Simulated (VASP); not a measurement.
A run of VASP 6.6.1 is set up as follows.

Contents of INCAR:

```
SYSTEM = Sb3Se
PREC = Accurate ; ENCUT = 600
EDIFF = 1E-7 ; ISMEAR = 0
SIGMA = 0.1 ; LREAL = .FALSE.
LASPH = .TRUE. ; NELM = 60
ALGO = Normal ; ISIF = 3
LWAVE = .FALSE. ; LCHARG = .FALSE.
GGA = PE ; IBRION = 2
NSW = 90 ; EDIFFG = -0.04
```

File KPOINTS:

```
regular mesh
0
G
  6 6 2
  0 0 0
```

File POSCAR:

```
Sb3Se
1.0
    2.0861822500     -2.6462479000      0.0000000000
    2.0861822500      2.6462479000      0.0000000000
    0.0000000000      0.0000000000     11.2187477600
Sb Se
3 1
Direct
    0.5000000000      0.5000000000      0.7518992400
    0.0000000000      0.0000000000      0.5000000000
    0.5000000000      0.5000000000      0.2481007600
    0.0000000000      0.0000000000      0.0000000000
```

Potentials or basis: VASP PAW PBE potentials, release 64 (Sb, Se).

Command:

```sh
$ cat potpaw_PBE.64/Sb/POTCAR potpaw_PBE.64/Se/POTCAR > POTCAR
$ mpirun -np 1 vasp_std > vasp.out
```

Estimate the relaxed cell.

a = 3.406 Å, b = 3.406 Å, c = 9.891 Å, α = 90.00°, β = 90.00°, γ = 115.06°.

Estimate the relaxed volume.

25.99 Å³/atom.

Predict the space group after relaxing (to 0.1 Å).

Cmmm (No. 65).

Forces on the atoms (eV/Å):
```
Sb   0.000  0.000 -0.008
Sb   0.000  0.000  0.000
Sb   0.000  0.000  0.008
Se   0.000  0.000  0.000
```

Caveat: the volume moved by over 15 % at a fixed basis, so the end points are rough; the highest band isn't always empty, so the run may have too few bands.

Cost: the PBE cell relaxation behind this (4 atoms in its input) took 17 min (wall time) on one MPI rank of Intel Xeon 8259CL. The host was shared with other jobs.

A second look at the settings:

The output of the VASP run above holds a warning:

```
Your highest band is occupied at some k-points! Unless you are
performing a calculation for an insulator or semiconductor, without
unoccupied bands, you have included TOO FEW BANDS!! Please increase
the parameter NBANDS in file INCAR to ensure that the highest band
is unoccupied at all k-points. It is always recommended to include
a few unoccupied bands to accelerate the convergence of
molecular-dynamics runs (even for insulators or semiconductors),
since the presence of unoccupied bands improves wavefunction
prediction and helps to suppress 'band-crossings'.
```

With 14 bands the highest one wasn't always empty. A run without an empty band can't tell whether further states should be occupied, and if they should, its results are off.

The run was repeated with this line in the INCAR, and nothing else changed:

```
NBANDS = 20
```

The warning no longer appears.

|  | first run | second run |
| --- | --- | --- |
| relaxed volume per atom (Å³) | 25.99 | 25.95 |
| relaxed length of the first cell vector (Å) | 3.406 | 3.404 |
| relaxed length of the third cell vector (Å) | 9.891 | 9.878 |

Here the values hardly move, which could only be known by checking.

Both runs used VASP 6.6.1, the later one in a build with local bug fixes. The second took 7.5 min on one core of an Intel Xeon 6975P-C, on a shared host.
